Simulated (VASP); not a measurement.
# GaN (Fm-3m) in VASP: G0W0 quasiparticle levels with PBE

Aim: the G0W0 quasiparticle levels of GaN with PBE.

Everything below comes from runs of VASP 6.6.1. Logs are shortened: lines on timing, memory, paths and dates and some standing lists are left out, and cuts for length are marked.

**1. The cell of the first run**

Symmetry: Fm-3m, No. 225, cubic system. Conventional cell: a = 4.217 Å, b = 4.217 Å, c = 4.217 Å, α = 90.00°, β = 90.00°, γ = 90.00°. Ga (site symmetry m-3m) has 6 N at 2.11 Å within 2.8 Å. Within 2.8 Å of N (site symmetry m-3m) lie 6 Ga at 2.11 Å.

**2. G0W0 quasiparticle levels, PBE**

Input file POSCAR:

```
GaN
1.0
    0.0000000000      2.1085152343      2.1085152343
    2.1085152343      0.0000000000      2.1085152343
    2.1085152343      2.1085152343      0.0000000000
Ga N
1 1
Direct
    0.0000000000      0.0000000000      0.0000000000
    0.5000000000      0.5000000000      0.5000000000
```

Input file INCAR.step1:

```
  PREC = Accurate
  ENCUT = 500
  EDIFF = 1E-8
  ISMEAR = 0
  SIGMA = 0.01
  LREAL = False
  LASPH = True
  NELM = 60
  ALGO = Normal
  LWAVE = True
  LCHARG = False
  GGA = PE
```

Input file INCAR.step2:

```
  PREC = Accurate
  ENCUT = 500
  EDIFF = 1E-8
  ISMEAR = 0
  SIGMA = 0.01
  LREAL = False
  LASPH = True
  NELM = 1
  ALGO = Exact
  LWAVE = True
  LCHARG = False
  GGA = PE
  NBANDS = 39
  LOPTICS = True
  ISTART = 1
```

Input file INCAR.step3:

```
  PREC = Accurate
  ENCUT = 500
  EDIFF = 1E-8
  ISMEAR = 0
  SIGMA = 0.01
  LREAL = False
  LASPH = True
  ALGO = EVGW0
  LWAVE = False
  LCHARG = False
  GGA = PE
  NELMGW = 1
  NBANDS = 39
  ENCUTGW = 150.0
  NOMEGA = 48
  PRECFOCK = Fast
  ISTART = 1
  NBANDSGW = 17
```

Input file KPOINTS:

```
regular mesh
0
Gamma
  6 6 6
```

Potentials or basis: VASP PAW PBE potentials, release 64 (Ga_d_GW, N_GW).

The run is started by

```console
$ cat potpaw_PBE.64/Ga_d_GW/POTCAR potpaw_PBE.64/N_GW/POTCAR > POTCAR
$ cp INCAR.step1 INCAR
$ mpirun -np 1 vasp_std > vasp.out
$ cp INCAR.step2 INCAR
$ mpirun -np 1 vasp_std > vasp.out
$ cp INCAR.step3 INCAR
$ mpirun -np 1 vasp_std > vasp.out
```

OUTCAR:

```text
PREC = Accurate
   ENCUT = 500
   EDIFF = 1E-8
   ISMEAR = 0
   LREAL = False
   LASPH = True
   GGA = PE
   NELMGW = 1
   ENCUTGW = 150.0
   PRECFOCK = Fast
   ISTART = 1

 ion  position               nearest neighbor table
   1  0.000  0.000  0.000-   2 2.11   2 2.11   2 2.11   2 2.11   2 2.11   2 2.11
   2  0.500  0.500  0.500-   1 2.11   1 2.11   1 2.11   1 2.11   1 2.11   1 2.11

  LATTYP: Found a face centered cubic cell.
 ALAT       =     4.2170304686

  Lattice vectors:

 A1 = (   0.0000000000,   2.1085152343,   2.1085152343)
 A2 = (   2.1085152343,   0.0000000000,   2.1085152343)
 A3 = (   2.1085152343,   2.1085152343,   0.0000000000)

Analysis of symmetry for initial positions (statically):
=====================================================================
 Subroutine PRICEL returns:
 Original cell was already a primitive cell.

 Routine SETGRP: Setting up the symmetry group for a
 face centered cubic supercell.

 Subroutine GETGRP returns: Found 48 space group operations
 (whereof 48 operations were pure point group operations)
 out of a pool of 48 trial point group operations.

The static configuration has the point symmetry O_h .

Analysis of symmetry for dynamics (positions and initial velocities):
=====================================================================
 Subroutine PRICEL returns:
 Original cell was already a primitive cell.

 Routine SETGRP: Setting up the symmetry group for a
 face centered cubic supercell.

 Subroutine GETGRP returns: Found 48 space group operations
 (whereof 48 operations were pure point group operations)
 out of a pool of 48 trial point group operations.

The dynamic configuration has the point symmetry O_h .

 Subroutine INISYM returns: Found 48 space group operations
 (whereof 48 operations are pure point group operations),
 and found     1 'primitive' translations

----------------------------------------------------------------------------------------
[... 45 lines left out ...]

 Found     16 irreducible k-points:

 Following reciprocal coordinates:
            Coordinates               Weight
  0.000000  0.000000  0.000000      1.000000
  0.166667  0.000000  0.000000      8.000000
  0.333333  0.000000  0.000000      8.000000
  0.500000  0.000000  0.000000      4.000000
  0.166667  0.166667  0.000000      6.000000
  0.333333  0.166667  0.000000     24.000000
[... 8 lines left out ...]
 -0.333333  0.333333  0.166667     24.000000
 -0.333333  0.500000  0.166667     12.000000
   k-points           NKPTS =     16   k-points in BZ     NKDIM =    216   number of bands    NBANDS=     39
   number of dos      NEDOS =    301   number of ions     NIONS =      2
   total plane-waves  NPLWV =  13824
   dimension x,y,z NGX =    24 NGY =   24 NGZ =   24
   dimension x,y,z NGXF=    48 NGYF=   48 NGZF=   48
   ions per type =               1   1
   NGX,Y,Z   is equivalent  to a cutoff of  13.38, 13.38, 13.38 a.u.
   NGXF,Y,Z  is equivalent  to a cutoff of  26.76, 26.76, 26.76 a.u.
 SYSTEM =  unknown system
   PREC   = accura    normal or accurate (medium, high low for compatibility)
   ISTART =      1    job   : 0-new  1-cont  2-samecut
   ICHARG =      0    charge: 1-file 2-atom 10-const
   ISPIN  =      1    spin polarized calculation?
   LNONCOLLINEAR =      F non collinear calculations
   LSORBIT =      F    spin-orbit coupling
   LASPH  =      T    aspherical Exc in radial PAW
   ENCUT  =  500.0 eV  36.75 Ry    6.06 a.u.   5.44  5.44  5.44*2*pi/ulx,y,z
   NELM   =     60;   NELMIN=  2; NELMDL=  0     # of ELM steps
   EDIFF  = 0.1E-07   stopping-criterion for ELM
   LREAL  =      F    real-space projection
   EDIFFG = 0.1E-06   stopping-criterion for IOM
   NSW    =      0    number of steps for IOM
   IBRION =     -1    ionic relax: 0-MD 1-quasi-New 2-CG
   NFREE  =      0    steps in history (QN), initial steepest desc. (CG)
   ISIF   =      0    stress and relaxation
   ISYM   =      3    0-nonsym 1-usesym 2-fastsym
   POTIM  = 0.5000    time-step for ionic-motion
   TEBEG  =    0.0;   TEEND  =   0.0 temperature during run
   PSTRESS=    0.0 pullay stress
   NELECT =      18.0000    total number of electrons
   NUPDOWN=      -1.0000    fix difference up-down
   EMIN   =  10.00;   EMAX   =-10.00  energy-range for DOS
   EFERMI =   0.00;   METHOD = LEGACY
   ISMEAR =     0;   SIGMA  =   0.01  broadening in eV -4-tet -1-fermi 0-gaus
   EFERMI_NEDOS =   21; number of points for ismear=-14 and -15
   IALGO  =     38    algorithm
   IMIX   =      4    mixing-type and parameters
     AMIX     =   0.40;   BMIX     =  1.00
     AMIX_MAG =   1.60;   BMIX_MAG =  1.00
  volume/ion in A,a.u.               =       9.37        63.26
  Fermi-wavevector in a.u.,A,eV,Ry     =   1.615024  3.051952 35.488101  2.608302
  Thomas-Fermi vector in A             =   2.709838
   LORBIT       =      0    0 simple, 1 ext, 2 COOP (PROOUT), +10 PAW based schemes
   GGA     = PE    functional components
   LHFCALC =     T    Hartree Fock is set to
   PRECFOCK=fast      Normal, Fast or Accurate (Low or Medium for compatibility)
   ENCUT4O =  -1.0   cutoff for four orbital integrals eV
   NKREDX  =     1    reduce k-point grid by
   NKREDY  =     1    reduce k-point grid by
   NKREDZ  =     1    reduce k-point grid by
   AEXX    =    1.0000 exact exchange contribution
   HFSCREEN=    0.0000 screening length (either q_TF or 0.3 A-1)
   HFSCREENC=   0.0000 screening length for correlation (either q_TF or 0.3 A-1)
   ENCUTFOCK=  -1.0 apply spherical cutoff to Coloumb kernel
   IVDW    =     0    specifies the selected vdW correction
   LEPSILON=     F    determine dielectric tensor
   LRPA    =     F    only Hartree local field effects (RPA)
   LRPAFORCE           =     F    calculate RPA forces
   ENCUTGW             = 150.0    cutoff for response function in eV
   ENCUTGWSOFT         = 120.0    soft cutoff for Coulomb kernel in GW response function in eV
   ENCUTLF             =  -1.0    cutoff for local field effects
   NELMGW              =     1    number of iterations in solving QP/BSE equation
   NELMHF              =     1    number of iterations in the inner HF iteration
   NKREDLFX            =     1    NKREDLFY  =   1   NKREDLFZ  =   1
 non-spin polarized calculation
 Gauss-broadening in eV      SIGMA  =   0.01
  energy-cutoff  :      500.00
  volume of cell :       18.75
 maximum number of plane-waves:       531
 NGX is ok and might be reduce to    24
  NGX = 14; NGY = 14; NGZ = 14
   NGX = 11   NGY = 11   NGZ = 11
 maximum number of plane-waves:        82
 NGX is ok and might be reduce to    14

 QP shifts <psi_nk| G(iteration)W_0 |psi_nk>: iteration 1
 for sc-GW calculations column KS-energies equals QP-energies in previous step
 and V_xc(KS)=  KS-energies - (<T + V_ion + V_H > + <T+V_H+V_ion>^1  + <V_x>^1)

 k-point   1 :       0.0000    0.0000    0.0000
  band No.  KS-energies  QP-energies   sigma(KS)   V_xc(KS)     V^pw_x(r,r')   Z            occupation Imag(sigma)

      1      -9.5991     -10.3372     -15.6162     -14.5440     -24.4163       0.6884       2.0000       1.4849
      2      -6.3010      -9.1473     -25.5378     -21.6471     -34.9896       0.7316       2.0000       0.2406
      3      -6.3010      -9.1473     -25.5378     -21.6471     -34.9896       0.7316       2.0000       0.2406
      4      -6.3010      -9.1473     -25.5378     -21.6471     -34.9896       0.7316       2.0000       0.2406
      5      -6.2045      -9.0968     -25.7981     -21.8491     -35.4640       0.7324       2.0000       0.2979
      6      -6.2045      -9.0968     -25.7981     -21.8491     -35.4640       0.7324       2.0000       0.2979
[... 311 lines left out ...]
      3      -6.2216      -9.0807     -25.6914     -21.7824     -35.3657       0.7314       2.0000       0.3154
      4      -6.1689      -9.0156     -25.6036     -21.7169     -35.0582       0.7324       2.0000       0.2474
      5      -6.0147      -8.9055     -25.9162     -21.9817     -35.4201       0.7347       2.0000       0.2362
      6      -3.4235      -4.9557     -22.0140     -19.9360     -30.5425       0.7373       2.0000       0.6294
[... 9 lines left out ...]
     16      35.0623      36.5965     -12.6240     -14.4644      -5.9437       0.8336       0.0000      -1.5268
     17      36.9951      38.5581     -12.5685     -14.4664      -5.0693       0.8236       0.0000      -1.8605
```

OUTCAR.step1:

```text
PREC = Accurate
   ENCUT = 500
   EDIFF = 1E-8
   ISMEAR = 0
   LREAL = False
[... 467 lines left out ...]
      0.00000      0.00000      0.00000        -0.000000      0.000000      0.000000
      2.10852      2.10852      2.10852         0.000000     -0.000000     -0.000000
 -----------------------------------------------------------------------------------
    total drift:                                0.000000     -0.000000     -0.000000

  FREE ENERGIE OF THE ION-ELECTRON SYSTEM (eV)
  ---------------------------------------------------
  free  energy   TOTEN  =       -11.1792102253 eV

  energy  without entropy=      -11.1792102253  energy(sigma->0) =      -11.17921023
```

Run time: 5.7 min. Hardware: 1 thread of Intel Xeon 8259CL, shared host; peak memory 0.27 GiB.

Results:

```
Quasiparticle gap                                   : 1.52 eV
Least direct quasiparticle gap                      : 3.86 eV
Band gap of the starting levels on the mesh         : 0.62 eV
Least direct gap of the starting levels on the mesh : 2.83 eV
```

Caveat: the k points lie up to 0.43 Å⁻¹ apart; screening cutoff and mesh are small and nothing is extrapolated, so the quasiparticle values aren't converged.

A closer look at the VASP input:

There is a warning in the output of the VASP run above:

```
Automatic setting of frequency mesh for GW failed. Frequency mesh
properly not suitable for determining QP energies. Consider
increasing number of kpoints.
```

The frequency grid, with NOMEGA = 48 and OMEGAMAX left to VASP, is too coarse for a Kohn–Sham gap of 0.62 eV. The warning speaks of k-points, but it appears when OMEGAMAX/NOMEGA is more than about half the Kohn–Sham gap, and a denser frequency grid ends it on the same k mesh.

The run was repeated with these lines in the INCAR, and nothing else changed:

```
NOMEGA = 112
OMEGAMAX = 30
```

The warning no longer appears. A third run, with NOMEGA = 208, tests whether that is enough.

|  | first run | second run | third run |
| --- | --- | --- | --- |
| quasiparticle gap (eV) | 1.52 | 1.54 | 1.53 |
| least direct quasiparticle gap (eV) | 3.86 | 3.86 | 3.84 |

Here the coarse grid did little harm: the three values of the gap lie within 0.02 eV, and those of the direct gap within 0.02 eV. That could only be known by checking. The k mesh, the bands and the response cutoff are unchanged, so this says nothing about their convergence.

All runs used VASP 6.6.1, the later ones in a build with local bug fixes that don't change this comparison. The second took 6.1 min on one core of an Intel Xeon Platinum 8375C, on a shared host.
